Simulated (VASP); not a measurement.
Set up this calculation in VASP 6.6.1, as the native input.

- Task: G0W0 quasiparticle levels
- Functional: PBE
- Potentials or basis: VASP PAW PBE potentials, release 64 (Si_GW, C_GW)
- Cutoff: 500 eV
- k mesh: 2 × 2 × 2
- Occupations: gaussian, width 0.01 eV
- Spin: no spin polarisation
- Dipole correction: no
- GW scheme: G0W0
- GW iterations: 1
- Cutoff of the response function: 200
- Frequency points: 48
- Empty bands: 561
- Further INCAR settings: ALGO = EVGW0; EDIFF = 1e-08; NBANDS = 565

Crystal: SiC.

```
Si C
1.0
     0.00000    2.17900    2.17900
     2.17900    0.00000    2.17900
     2.17900    2.17900    0.00000
Si C
1 1
Direct
  0.00000 0.00000 0.00000
  0.25000 0.25000 0.25000
```

One way to write it, as run:

POSCAR

```
SiC
1.0
    0.0000000000      2.1790000000      2.1790000000
    2.1790000000      0.0000000000      2.1790000000
    2.1790000000      2.1790000000      0.0000000000
Si C
1 1
Direct
    0.0000000000      0.0000000000      0.0000000000
    0.2500000000      0.2500000000      0.2500000000
```

INCAR.step1

```
SYSTEM = SiC
PREC = Accurate ; ENCUT = 500
EDIFF = 1E-8 ; ISMEAR = 0
SIGMA = 0.01 ; LREAL = .FALSE.
LASPH = .TRUE. ; NELM = 100
ALGO = Normal ; LWAVE = .TRUE.
LCHARG = .FALSE. ; GGA = PE
```

INCAR.step2

```
SYSTEM = SiC
PREC = Accurate ; ENCUT = 500
EDIFF = 1E-8 ; ISMEAR = 0
SIGMA = 0.01 ; LREAL = .FALSE.
LASPH = .TRUE. ; NELM = 1
ALGO = Exact ; LWAVE = .TRUE.
LCHARG = .FALSE. ; GGA = PE
NBANDS = 565 ; LOPTICS = .TRUE.
ISTART = 1
```

INCAR.step3

```
SYSTEM = SiC
PREC = Accurate ; ENCUT = 500
EDIFF = 1E-8 ; ISMEAR = 0
SIGMA = 0.01 ; LREAL = .FALSE.
LASPH = .TRUE. ; ALGO = EVGW0
LWAVE = .FALSE. ; LCHARG = .FALSE.
GGA = PE ; NELMGW = 1
NBANDS = 565 ; ENCUTGW = 200
NOMEGA = 48 ; PRECFOCK = Fast
ISTART = 1 ; NBANDSGW = 12
```

KPOINTS

```
Automatic mesh
0
G
  2 2 2
  0 0 0
```

Potentials or basis: VASP PAW PBE potentials, release 64 (Si_GW, C_GW).

Command:

```console
$ cat potpaw_PBE.64/Si_GW/POTCAR potpaw_PBE.64/C_GW/POTCAR > POTCAR
$ cp INCAR.step1 INCAR
$ mpirun -np 1 vasp_std > vasp.out
$ cp INCAR.step2 INCAR
$ mpirun -np 1 vasp_std > vasp.out
$ cp INCAR.step3 INCAR
$ mpirun -np 1 vasp_std > vasp.out
```

Results of the run:

* Quasiparticle gap: 1.58 eV
* Least direct quasiparticle gap: 5.12 eV
* Band gap of the starting levels on the mesh: 0.94 eV
* Least direct gap of the starting levels on the mesh: 4.30 eV

Caveat: the k points lie up to 1.25 Å⁻¹ apart, too coarse for converged energies, forces and pressures; screening cutoff and mesh are small and nothing is extrapolated, so the quasiparticle values aren't converged.

It took 20 s on 1 thread of AMD EPYC 9R45 (Zen 5), with other jobs on the host, peak memory 0.16 GiB.

A closer look at the VASP input:

The output of the VASP run above holds a warning:

```
Automatic setting of frequency mesh for GW failed. Frequency mesh
properly not suitable for determining QP energies. Consider
increasing number of kpoints.
```

The frequency grid, with NOMEGA = 48 and OMEGAMAX left to VASP, is too coarse for a Kohn–Sham gap of 0.94 eV. The warning speaks of k-points, but it appears when OMEGAMAX/NOMEGA is more than about half the Kohn–Sham gap, and a denser frequency grid ends it on the same k mesh.

The run was repeated with these lines in the INCAR, all else as before:

```
NOMEGA = 96
OMEGAMAX = 30
```

The warning no longer appears. A third run, with NOMEGA = 192, tests whether that is enough.

|  | first run | second run | third run |
| --- | --- | --- | --- |
| quasiparticle gap (eV) | 1.58 | 1.54 | 1.57 |
| least direct quasiparticle gap (eV) | 5.12 | 5.07 | 5.10 |

Here the coarse grid did little harm: the three values of the gap lie within 0.04 eV, and those of the direct gap within 0.05 eV. That could only be known by checking. The k mesh, the bands and the response cutoff are unchanged, so this says nothing about their convergence.

All runs used VASP 6.6.1, the later ones in a build with local bug fixes that don't change this comparison. The second took 19 s on one core of an Intel Xeon 6975P-C, on a shared host.
